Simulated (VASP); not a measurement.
Al5As:

```xyz
6
Lattice="0.0000 3.5170 3.5170 3.5170 0.0000 3.5170 3.5170 3.5170 0.0000" Properties=species:S:1:pos:R:3 pbc="T T T"
Al    4.3962    4.3962    2.6377
Al    4.3962    2.6377    4.3962
Al    2.6377    4.3962    4.3962
Al    2.6377    2.6377    2.6377
Al    5.2755    5.2755    5.2755
As    0.0000    0.0000    0.0000
```

| Item | Value |
| --- | --- |
| Program | VASP 6.6.1 |
| Task | relaxation of cell and atoms |
| Functional | PBE |
| Potentials or basis | VASP PAW PBE potentials, release 64 (Al, As) |
| Cutoff | 600 eV |
| k mesh | 4 × 4 × 4 |
| Occupations | gaussian, width 0.1 eV |
| Spin | no spin polarisation |

At the start: pressure 21.3 GPa; volume 14.50 Å³/atom.

**Question.** How do energy, volume and symmetry change on relaxing?

**Answer.** Over 5 steps the energy falls by 184.5 meV/atom and the volume is 17.86 Å³/atom (+23.2 %); space group F-43m (No. 216, to 0.05 Å).

Step by step:
```
step  energy change (eV)  largest force (eV/Å)  pressure (GPa)  volume (Å³)
   1              0.0000                0.4541           21.35        87.00
   2             -1.0277                0.2470           -3.33       113.67
   3             -1.1048                0.1380            0.30       106.58
   4             -1.1050                0.1451            0.04       107.00
   5             -1.1070                0.0042           -0.04       107.15
```

Final structure:
```
CELL_PARAMETERS angstrom
0.00000 3.76984 3.76984
3.76984 0.00000 3.76984
3.76984 3.76984 0.00000
ATOMIC_POSITIONS crystal
Al 0.37591 0.37591 0.87228
Al 0.37591 0.87228 0.37591
Al 0.87228 0.37591 0.37591
Al 0.37591 0.37591 0.37591
Al 0.75000 0.75000 0.75000
As 0.00000 0.00000 0.00000
```

Caveat: the k points lie up to 0.36 Å⁻¹ apart in the final cell; the volume moved by over 15 % at a fixed basis, so the end points are rough.

Run time: the PBE cell relaxation behind this (6 atoms in its input) took 36 s (wall time) on one MPI rank of Intel Xeon 6975P-C. Launch command: `mpirun -np 1 vasp_std > vasp.out`. The host was shared, so the time is rough.

Follow-up:

The output of the VASP run above holds a warning:

```
Your highest band is occupied at some k-points! Unless you are
performing a calculation for an insulator or semiconductor, without
unoccupied bands, you have included TOO FEW BANDS!! Please increase
the parameter NBANDS in file INCAR to ensure that the highest band
is unoccupied at all k-points. It is always recommended to include
a few unoccupied bands to accelerate the convergence of
molecular-dynamics runs (even for insulators or semiconductors),
since the presence of unoccupied bands improves wavefunction
prediction and helps to suppress 'band-crossings'.
```

With 14 bands the highest one wasn't always empty. A run without an empty band can't tell whether further states should be occupied, and if they should, its results are off.

The run was repeated with this line in the INCAR, and nothing else changed:

```
NBANDS = 20
```

The warning no longer appears.

|  | first run | second run |
| --- | --- | --- |
| energy per atom, σ → 0 (eV) | -3.6381 | -3.6403 |
| relaxed volume per atom (Å³) | 17.86 | 17.83 |

With the change the energy per atom falls by 0.0022 eV. As far as this setting goes, the second run's values are the better ones. But the second run ends far from its input cell, whose plane waves it kept, so it should be relaxed again from there. The other settings and the input cell are as before, and weren't tested.

Both runs used VASP 6.6.1, the later one in a build with local bug fixes that don't change this comparison. The second took 35 s on one core of an Intel Xeon 6975P-C, on a shared host.
